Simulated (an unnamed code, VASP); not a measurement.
**Cross-check of MgSc2 (Sc-Mg-Sc stack, (100) layers) between VASP and the unnamed code**

Aim: how closely do two programs agree when they are given the same cell, functional and k mesh? Of the first pair: The structure shown is the start of the unnamed-code relaxation below; VASP solves that cell, so the two are compared at the walk's first step.

Method: plane waves, with VASP 6.6.1 beside it; PBEsol, in the unnamed code.

## Step 1: The starting structure

The cell holds 3 atoms: 2 Sc and 1 Mg. Cell: a = 3.204 Å, b = 3.204 Å, c = 32.863 Å, α = 90.0°, β = 90.0°, γ = 90.0°. It derives from MgSc2. Vacuum lies along c. The height across the vacuum is the one that the program set for its solve, not the one typed.

## Step 2: unnamed code: relaxation, PBEsol

The unnamed code runs on its default PAW (the set named soft_2) files.

The two programs are compared at the cell with which this relaxation starts, whose forces are those of its first step.

Contents of input.yaml:

```yaml
crystal:
  lattice:
    - [3.2041, 0.0, 0.0]
    - [0.0, 3.2041, 0.0]
    - [0.0, 0.0, 15.53128]
  atoms:
    - { symbol: Sc, position: [0.0, 0.0, 0.35412414] }
    - { symbol: Mg, position: [0.5, 0.5, 0.5] }
    - { symbol: Sc, position: [0.0, 0.0, 0.64587586] }
  periodic: [true, true, false]
kpoints:
  mp_grid: { grid: [10, 10, 1] }
hamiltonian:
  xc: pbesol
scf:
  occupations: { method: gaussian, width: 0.1 }
output:
  forces: true
  stress: true
  eigenvalues: true
  write_density: true
  write_potential: true
  elf: true
  volumetric_format: npy
relax:
  adjacent_minimum: "off"
  f_tol: 0.005
  max_steps: 80
  cell: { stress_2d_tol: 0.02 }
```

Launch:

```sh
$ dft run input.yaml --threads 4 --pin off --max-ram 16384MiB --backend cpu --events-out ev --progress --plain --runs-dir out
```

Numbers of over 12 decimals in the logs are rounded to 6 here.

The log of the run:

```text
Warning: crystal.periodic: the lattice vector that does not repeat stood 0.000° off the slab's normal, 15.531 Å along it as the deck builds it. The run solves the slab on a vector along the normal, 32.863 Å long, with every atom where it was (on the deck's vector they left 11.00 Å outside them, and the widest stretch free of ions among them is 2.27 Å). A fractional position that the run reports is one of the run's ce [...]
crystal.periodic: the lattice vector that does not repeat stood 0.000° off the slab's normal, 15.531 Å along it as the deck builds it. The run solves the slab on a vector along the normal, 32.863 Å long, with every atom where it was (on the deck's vector they left 11.00 Å outside them, and the widest stretch free of ions among them is 2.27 Å). A fractional position that the run reports is one of the run's cell, which [...]
Engine: dft, aarch64-unknown-linux-gnu
Pseudopotentials: kind: paw
Pseudopotential: Sc, paw, valence charge 11, recommended cutoff 420 eV (normal), Sc.paw
Pseudopotential: Mg, paw, valence charge 10, recommended cutoff 420 eV (normal), Mg.paw
Functional definition: PBEsol
  exchange = pbesol_x
  correlation = pbesol_c
Crystal: 3 atoms, lattice volume = 337.375 Å³
Basis set: ecut = 420 eV, 6597 PW (Γ), exchange–correlation on 48×48×450 points (8 copies of the dense FFT grid, shifted against one another)
Bands: 20, of which v1, the nominal top of the filled ones, is band 16 counted from 1 (15 counted from 0)
Symmetry: 16 space group operations
Space group: P4/mmm (ITA 123), of the structure as read, at distance tolerance 7.0e-5 Å
k-points: 21 of 100
Non-local potential: Sc, projectors of the file, l = 0: 3, l = 1: 2, l = 2: 3, l = 3: 1
Non-local potential: Mg, projectors of the file, l = 0: 3, l = 1: 2, l = 2: 1
PAW form: soft (Blöchl's): semilocal exchange-correlation on the pseudo side does not see the compensation charge
PAW frozen core: Sc, regenerated for the run's functional, and the local potential with it (the file was generated under x = pbe(κ = 0.804, μ = 0.219515), c = pbe(β = 0.066725))
PAW frozen core: Mg, regenerated for the run's functional, and the local potential with it (the file was generated under x = pbe(κ = 0.804, μ = 0.219515), c = pbe(β = 0.066725))
PAW one-centre angular grid: Sc, 590 points (default); XC on 64 Gauss nodes
PAW one-centre angular grid: Mg, 110 points (default); XC on 64 Gauss nodes
Initial density: superposition of atomic densities (neutral atoms: chi_scale 0, normalization atom), corrected by the library's trained network
Initial wavefunctions: pseudopotential atomic-orbital guess
Functional: x = pbesol(κ = 0.804, μ = 0.123457), c = pbesol(β = 0.046)
SCF iter   1: F=—  HF=-6132.786450 eV  |F-HF|=—  |Δ(HF+E_count)|=         —  Δρ=2.25e-3  dr2=1.39e-1  ethr=1.77e-3  ⟨swp⟩=9.8  Hψ=2695  notcnv=0
[...]
SCF iter   1: F=—  HF=-6132.864196 eV  |F-HF|=—  |Δ(HF+E_count)|=         —  Δρ=1.94e-3  dr2=1.39e-1  ethr=4.37e-4  ⟨swp⟩=2.0  Hψ=2991  notcnv=0
preconditioner: auto → LDOS  [metal: Δε(μ)=0.024 eV  Ē_g=2.288 eV  σ=0.100 eV  W_gap=0.13  n_scr=18 (ndim 8)  ℏωp=6.0 eV  f_vac=0.708  D(μ)=7.98/eV (n_scr^D=50)  β→1.0]
SCF iter   2: F=—  HF=-6132.852052 eV  |F-HF|=—  |Δ(HF+E_count)|=   1.21e-2  Δρ=1.85e-3  dr2=2.25e-2  ethr=4.36e-4  ⟨swp⟩=2.4  Hψ=581  notcnv=0
SCF iter   3: F=—  HF=-6132.852337 eV  |F-HF|=—  |Δ(HF+E_count)|=   2.85e-4  Δρ=6.11e-4  dr2=7.37e-3  ethr=7.02e-5  ⟨swp⟩=3.6  Hψ=750  notcnv=0
SCF iter   4: F=—  HF=-6132.851975 eV  |F-HF|=—  |Δ(HF+E_count)|=   3.62e-4  Δρ=2.87e-4  dr2=1.18e-3  ethr=2.30e-5  ⟨swp⟩=1.7  Hψ=449  notcnv=0
SCF iter   5: F=—  HF=-6132.851838 eV  |F-HF|=—  |Δ(HF+E_count)|=   1.36e-4  Δρ=6.19e-5  dr2=3.55e-5  ethr=3.70e-6  ⟨swp⟩=2.4  Hψ=547  notcnv=0
SCF iter   6: F=—  HF=-6132.851863 eV  |F-HF|=—  |Δ(HF+E_count)|=   2.51e-5  Δρ=1.86e-5  dr2=1.63e-6  ethr=1.11e-7  ⟨swp⟩=2.7  Hψ=660  notcnv=0
SCF iter   7: F=—  HF=-6132.851867 eV  |F-HF|=—  |Δ(HF+E_count)|=   3.09e-6  Δρ=5.28e-6  dr2=1.54e-7  ethr=5.10e-9  ⟨swp⟩=3.3  Hψ=713  notcnv=0
SCF iter   8: F=-6132.851867 eV  HF=-6132.851867 eV  |F-HF|=4.79e-8  |Δ(HF+E_count)|=   6.84e-7  Δρ=1.63e-6  dr2=1.16e-8  ethr=3.72e-10  ⟨swp⟩=16.4  Hψ=3801  notcnv=0
SCF 5 converged in 8 iterations: F = -6132.851867 eV  dr2 = 1.16e-8
relax step   5: F+E_penalty+E_count = -6132.85186725 eV  Δ(F+E_penalty+E_count) = -1.848e-3 eV  max|allowed force component| = 1.710e-2 eV/Å  Δτ_max = 0.0493 Å  P = +0.143 N/m  Ω = 308.381 Å³  energy of the carried Pulay correction = +3.352e-4 eV  fix = [c, alpha, beta]  reactions: c +0.000 N/m  (8 SCF iters, dr2 threshold 1.19e-7 eV, accepted)
[...]
relax step   6: F+E_penalty+E_count = -6132.85204706 eV  Δ(F+E_penalty+E_count) = -1.798e-4 eV  max|allowed force component| = 1.064e-3 eV/Å  Δτ_max = 0.0072 Å  P = +0.007 N/m  Ω = 308.765 Å³  energy of the carried Pulay correction = +3.305e-4 eV  fix = [c, alpha, beta]  reactions: c +0.000 N/m  (7 SCF iters, dr2 threshold 2.42e-8 eV, accepted)
[...]
relax step   7: F+E_penalty+E_count = -6132.85169445 eV  Δ(F+E_penalty+E_count) = +3.526e-4 eV  max|allowed force component| = 1.039e-3 eV/Å  Δτ_max = 0.0000 Å  P = +0.007 N/m  Ω = 308.765 Å³  fix = [c, alpha, beta]  reactions: c +0.000 N/m  stress off target by 6.89e-3 N/m on what of the cell is left free  SCF on the basis re-selected at this cell (its energy is not comparable with the rows above)  (8 SCF iters)
basis re-selected at this cell: Δ(F+E_penalty+E_count) = +3.526e-4 eV, ΔP = +0.000 N/m vs the last step (what re-selecting the basis moved, of the pressure what is left beyond the Pulay correction that the steps carried, after the strain that the cell walked since its last selection, with what the two solves' SCF thresholds leave and, on support functions, any second-order correction that the steps lacked; it is no m [...]
SCF converged after 8 iterations
Free energy (F): -6132.851694 eV
Harris-Foulkes:  -6132.851694 eV  (|F-HF|=9.19e-11)
Internal energy: -6132.813819 eV  (E = F + TS)
E sigma→0 (E₀):  -6132.832757 eV
Entropy (-TS):   -0.037876 eV (-12.625 meV/atom)
Fermi energy:    -3.460632 eV
--- Per-component energies (eV) ---
  E_band       = -1060.382666
  E_kinetic    = 595.181525
  E_local      = -62268.422794  (includes V_loc(G=0)·N_el)
  E_nonlocal   = 267.564020
  E_hartree    = 30447.588430
  E_xc         = -232.959724
  E_vxc        = -291.108926  (∫ρ·V_xc dr)
  E_paw        = -2145.563905  (= ΣΔE_a)
  E_vpaw       = -258.773282  (= ΣTr[D̂ρ^β])
  E_aug_tail   = 0.000018  (compensation charges beyond the density's cutoff)
  E_ewald      = 27203.481698
  E_core_change = 0.316912  (= ΣΔE_core)
  E_smearing   = -0.037876  (= −TS)
  E_closure    = 0.000000  (closes the sum)
  Σ components = -6132.851694   (vs F -6132.851694, Δ=0.00e0)
--- Forces (eV/Å), atoms counted from 1 ---
  atom   1  Sc    -0.00000000     0.00000000    -0.00103919
  atom   2  Mg     0.00000000     0.00000000     0.00000000
  atom   3  Sc     0.00000000    -0.00000000     0.00103919
  max |Σ_I F_I| component: 2.08e-28 eV/Å
--- 2D stress c σ (N/m, compression-positive) ---
        0.006893       0.000000      -0.000000
        0.000000       0.006893       0.000000
       -0.000000       0.000000       0.000000
  P = ½ c Tr σ = 0.0069 N/m
--- Band table (eV; the first three rows and the last of 21) ---
  k-point 0: bands = [... 12 lower, -9.1873, -7.2813, -5.5707, -3.6823, -3.6359, -3.4330, -3.3120, -2.4876]
  k-point 1: bands = [... 12 lower, -9.0228, -7.0884, -5.4217, -3.5958, -3.5418, -3.4055, -3.2479, -2.4930]
  k-point 2: bands = [... 12 lower, -8.5438, -6.5403, -5.0185, -3.4257, -3.3920, -3.3130, -3.1575, -2.4057]
  k-point 20: bands = [... 12 lower, -4.9018, -4.7215, -3.6886, -3.6886, -2.8664, -2.8664, -2.4264, -1.2048]
--- Relaxed structure (6 steps of the walk, 6 accepted, 1 SCFs on fresh bases) ---
  F+E_penalty+E_count = -6132.85169445 eV   max|allowed force component| = 1.039e-3 eV/Å   (the final SCF, on the basis selected at the relaxed cell)
  cell:  # Å, volume = 308.7653 Å³
    - [3.065233, 0, 0]
    - [0, 3.065233, 0]
    - [0, 0, 32.862555]
  atoms:
    - { symbol: Sc, position: [0, 0, 0.166987] }
    - { symbol: Mg, position: [0.5, 0.5, 0.236307] }
    - { symbol: Sc, position: [0, 0, 0.305626] }
```

Run time: 17 s. Hardware: 4 threads of Arm Neoverse V2, shared host; peak memory 0.68 GiB.

Reading the cycles: dr2 is the Hartree energy of the density residual (eV), the measure of convergence; HF is the Harris–Foulkes estimate of the energy, which meets the free energy F at convergence.

## Step 3: VASP: single point, PBEsol, start cell, pair 1

The same cell, functional, mesh and smearing now go to VASP, with its own data sets.

Lines of VASP's logs that name or quote its potential files are left out.

Contents of INCAR:

```
SYSTEM = MgSc2
PREC = Accurate
ENCUT = 520
EDIFF = 1E-06
NELM = 120
ISMEAR = 0
SIGMA = 0.1
LREAL = .FALSE.
ALGO = Normal
GGA = PS
NBANDS = 18
LASPH = .TRUE.
LORBIT = 11
LWAVE = .FALSE.
LCHARG = .FALSE.
ISIF = 2
LDIPOL = .TRUE.
IDIPOL = 3
DIPOL = 0.5 0.5 0.236
LVHAR = .TRUE.
GGA_COMPAT = .FALSE.
NELMDL = -8
KPAR = 2
```

Contents of POSCAR:

```
MgSc2
1.0
    3.2041000000      0.0000000000      0.0000000000
    0.0000000000      3.2041000000      0.0000000000
    0.0000000000      0.0000000000     32.8625550000
Sc Mg
2 1
Direct
    0.0000000000      0.0000000000      0.1673637671
    0.0000000000      0.0000000000      0.3052495157
    0.5000000000      0.5000000000      0.2363066414
```

Contents of KPOINTS:

```
Automatic mesh
0
Gamma
10 10 1
0 0 0
```

The projector-augmented-wave data sets are Sc_sv and Mg (PBE family, release 64).

Launch:

```sh
$ mpirun -np 2 vasp_std
```

The log of the run:

```text
[banner, memory and clock lines left out]
running    2 mpi-ranks, on    1 nodes
 distrk:  each k-point on    1 cores,    2 groups
 distr:  one band on    1 cores,    1 groups

 POSCAR found type information on POSCAR ScMg
 POSCAR found :  2 types and       3 ions
|                                                                             |
|               ----> ADVICE to this user running VASP <----                  |
|                                                                             |
|     You enforced a specific xc type in the INCAR file but a different       |
|     [... a line on the potential file left out ...]
|     I HOPE YOU KNOW WHAT YOU ARE DOING!                                     |
|                                                                             |

 LDA part: xc-table for (Slater+PW92), standard interpolation
 POSCAR, INCAR and KPOINTS ok, starting setup
 FFT: planning ... GRIDC
 FFT: planning ... GRID_SOFT
 FFT: planning ... GRID
 WAVECAR not read
 entering main loop
       N       E                     dE             d eps       ncg     rms          rms(c)
DAV:   1     0.301161466767E+03    0.30116E+03   -0.10420E+04  1012   0.963E+02
DAV:   2    -0.532225350685E+01   -0.30648E+03   -0.30198E+03  1164   0.445E+02
DAV:   3    -0.154298943969E+02   -0.10108E+02   -0.98112E+01  1226   0.971E+01
DAV:   4    -0.157182950733E+02   -0.28840E+00   -0.28655E+00  1256   0.138E+01
DAV:   5    -0.157244827534E+02   -0.61877E-02   -0.61663E-02  1304   0.194E+00
DAV:   6    -0.157246048840E+02   -0.12213E-03   -0.12201E-03  1280   0.284E-01
DAV:   7    -0.157246088081E+02   -0.39242E-05   -0.39233E-05  1312   0.530E-02
DAV:   8    -0.157246089488E+02   -0.14069E-06   -0.14042E-06  1064   0.102E-02    0.747E+00
DAV:   9    -0.131224937314E+02    0.26021E+01   -0.14204E+01  1016   0.284E+01    0.199E+00
DAV:  10    -0.129788157962E+02    0.14368E+00   -0.50738E-01  1060   0.782E+00    0.105E+00
DAV:  11    -0.129217049789E+02    0.57111E-01   -0.16434E-01  1220   0.270E+00    0.489E-01
DAV:  12    -0.129209884550E+02    0.71652E-03   -0.12767E-02  1266   0.721E-01    0.198E-01
DAV:  13    -0.129200928806E+02    0.89557E-03   -0.52954E-03  1062   0.371E-01    0.711E-02
DAV:  14    -0.129213381776E+02   -0.12453E-02   -0.11863E-03  1172   0.151E-01    0.501E-02
[...]
DAV:  19    -0.129243640997E+02   -0.74440E-04   -0.27183E-05   830   0.360E-02    0.259E-03
DAV:  20    -0.129243719756E+02   -0.78759E-05   -0.14508E-06   882   0.103E-02    0.138E-03
DAV:  21    -0.129244106308E+02   -0.38655E-04   -0.29518E-06   700   0.113E-02    0.825E-04
DAV:  22    -0.129244142074E+02   -0.35766E-05   -0.15233E-07   682   0.474E-03    0.489E-04
DAV:  23    -0.129244186663E+02   -0.44588E-05   -0.96960E-08   570   0.211E-03    0.370E-04
DAV:  24    -0.129244235776E+02   -0.49113E-05   -0.25958E-07   586   0.444E-03    0.410E-04
DAV:  25    -0.129244251124E+02   -0.15348E-05   -0.81282E-08   546   0.375E-03    0.419E-04
DAV:  26    -0.129244259603E+02   -0.84797E-06   -0.39472E-08   546   0.159E-03
   1 F= -.12924426E+02 E0= -.12905529E+02  d E =-.377949E-01
```

From OUTCAR (step 3):

```text
ion  position               nearest neighbor table
   1  0.000  0.000  0.167-   3 3.20   3 3.20   3 3.20   3 3.20
   2  0.000  0.000  0.305-   3 3.20   3 3.20   3 3.20   3 3.20
   3  0.500  0.500  0.236-   1 3.20   2 3.20   1 3.20   2 3.20   1 3.20   2 3.20   1 3.20   2 3.20

  LATTYP: Found a simple tetragonal cell.
 ALAT       =     3.2041000000
 C/A-ratio  =    10.2564074155

 Subroutine GETGRP returns: Found 16 space group operations
 (whereof  8 operations were pure point group operations)

The static configuration has the point symmetry C_4v.
 The point group associated with its full space group is D_4h.

 Found     21 irreducible k-points:

   k-points           NKPTS =     21   k-points in BZ     NKDIM =     21   number of bands    NBANDS=     18

   dimension x,y,z NGX =    24 NGY =   24 NGZ =  250
   dimension x,y,z NGXF=    48 NGYF=   48 NGZF=  500

   ENCUT  =  520.0 eV  38.22 Ry    6.18 a.u.   5.96  5.96 61.10*2*pi/ulx,y,z

   NELECT =      24.0000    total number of electrons

 k-points in reciprocal lattice and weights: Automatic mesh
   0.00000000  0.00000000  0.00000000       0.010
   0.10000000  0.00000000  0.00000000       0.040
   0.20000000  0.00000000  0.00000000       0.040
   0.30000000  0.00000000  0.00000000       0.040
   0.40000000  0.00000000  0.00000000       0.040
   0.50000000  0.00000000  0.00000000       0.020
   0.10000000  0.10000000  0.00000000       0.040
   0.20000000  0.10000000  0.00000000       0.080
   0.30000000  0.10000000  0.00000000       0.080
[...]
0.50000000  0.40000000  0.00000000       0.040
   0.50000000  0.50000000  0.00000000       0.010

 dipolmoment           0.000000      0.000000      0.000002 electrons x Angstroem

 average (electrostatic) potential at core
       1 -53.2032       2 -53.2032       3 -42.3793

 E-fermi :  -1.7961

 k-point     1 :       0.0000    0.0000    0.0000
  band No.  band energies     occupation
    ...
      9      -7.2604      2.00000
     10      -5.4611      2.00000
     11      -3.7186      2.00000
     12      -1.9707      1.98649
     13      -1.9151      1.90773
     14      -1.7391      0.42000
     15      -1.6382      0.02557
     16      -0.6512      0.00000
     17       0.2801      0.00000
     18       0.2833      0.00000

 k-point     2 :       0.1000    0.0000    0.0000
  band No.  band energies     occupation
    ...
      9      -7.1098      2.00000
     10      -5.2873      2.00000
     11      -3.5897      2.00000
     12      -1.9048      1.87579
     13      -1.8395      1.46101
     14      -1.7093      0.21948
     15      -1.5862      0.00299
     16      -0.7105      0.00000
     17       0.1561      0.00000
     18       0.3020      0.00000

 k-point     3 :       0.2000    0.0000    0.0000
  band No.  band energies     occupation
    ...
      8     -30.2139      2.00000
      9      -6.6694      2.00000
     10      -4.7889      2.00000
     11      -3.2385      2.00000
     12      -1.7639      0.64884
     13      -1.7084      0.21492
     14      -1.6567      0.04874
     15      -1.5184      0.00009
     16      -0.7406      0.00000
     17      -0.0494      0.00000
    ...

  Total       -1.8444439     -1.8444439     -1.2279546      0.0000000      0.0000000      0.0000000
  in kB       -8.7591626     -8.7591626     -5.8314886      0.0000000      0.0000000      0.0000000
  external PRESSURE =      -7.7832713 kB  Pullay stress =       0.0000000 kB

  energy-cutoff  :      520.00
  volume of cell :      337.38
      direct lattice vectors                 reciprocal lattice vectors
     3.204100000  0.000000000  0.000000000     0.312100122  0.000000000  0.000000000
     0.000000000  3.204100000  0.000000000     0.000000000  0.312100122  0.000000000
     0.000000000  0.000000000 32.862555000     0.000000000  0.000000000  0.030429770

 POSITION                                       TOTAL-FORCE (eV/Angst)
 -----------------------------------------------------------------------------------
      0.00000      0.00000      5.50000         0.000000     -0.000000      0.265925
      0.00000      0.00000     10.03128         0.000000      0.000000     -0.265925
      1.60205      1.60205      7.76564         0.000000      0.000000      0.000000
 -----------------------------------------------------------------------------------
    total drift:                               -0.000000      0.000000      0.000061

  FREE ENERGIE OF THE ION-ELECTRON SYSTEM (eV)
  ---------------------------------------------------
  free  energy   TOTEN  =       -12.9244259603 eV

  energy  without entropy=      -12.8866310506  energy(sigma->0) =      -12.90552851

 vacuum level on the upper side and lower side of the slab         1.497         1.496

 total charge
# of ion       s       p       d       tot
------------------------------------------
    1        2.257   6.059   0.994   9.309
    2        2.257   6.059   0.994   9.309
    3        0.217   0.148   0.012   0.377
--------------------------------------------------
tot          4.731  12.266   1.999  18.996

[... 3 further parts left out ...]
```

The run ends at a pressure of -0.78 GPa, with forces up to 0.27 eV/Å.

## Step 4: Comparison

Known differences besides the potentials themselves: the unnamed code cuts the interaction across the vacuum, VASP repeats the sheet with a dipole correction (LDIPOL); the data sets hold 32 valence electrons in the unnamed code (on its default PAW (the set named soft_2) files) and 24 in VASP; the cutoff is 420 eV in the unnamed code and 520 eV in VASP; the unnamed code makes its cores anew for this functional, VASP keeps those of its PBE data sets. Total energies have different zeros and are not compared.

Forces (eV/Å; atoms numbered as in POSCAR):

| atom | unnamed code x, y, z | VASP x, y, z |
| --- | --- | --- |
| Sc1 | 0.000, 0.000, 0.270 | 0.000, 0.000, 0.266 |
| Sc2 | 0.000, 0.000, -0.270 | 0.000, 0.000, -0.266 |
| Mg3 | 0.000, 0.000, 0.000 | 0.000, 0.000, 0.000 |

The forces differ by 2.0 meV/Å r.m.s., which is 1.6 % of the r.m.s. force of 0.125 eV/Å (both taken over all components). Where the cell holds vacuum, a pressure given here is an average over it and none of the material.

## Step 5: unnamed code: relaxation, PBEsol

This run makes the geometry at which the two programs are then compared.

The structure compared here is the end of the unnamed-code relaxation.

This is the run of step 2 again, met here at its other cell.

(Part 1 of 2 ends here.)

[Lines on the potential files, build, host, timing and source positions are cut from VASP's logs without a mark.]

[Logs are printed without paths, hosts, clocks, repeated set-up lines and the standing remarks that a program may print on its own settings, such as how far it seeks lower states.]

[Hosts, paths, dates, database ids (printed as entryN), source tags and the programs' standing remarks are cut or masked in the printed files.]
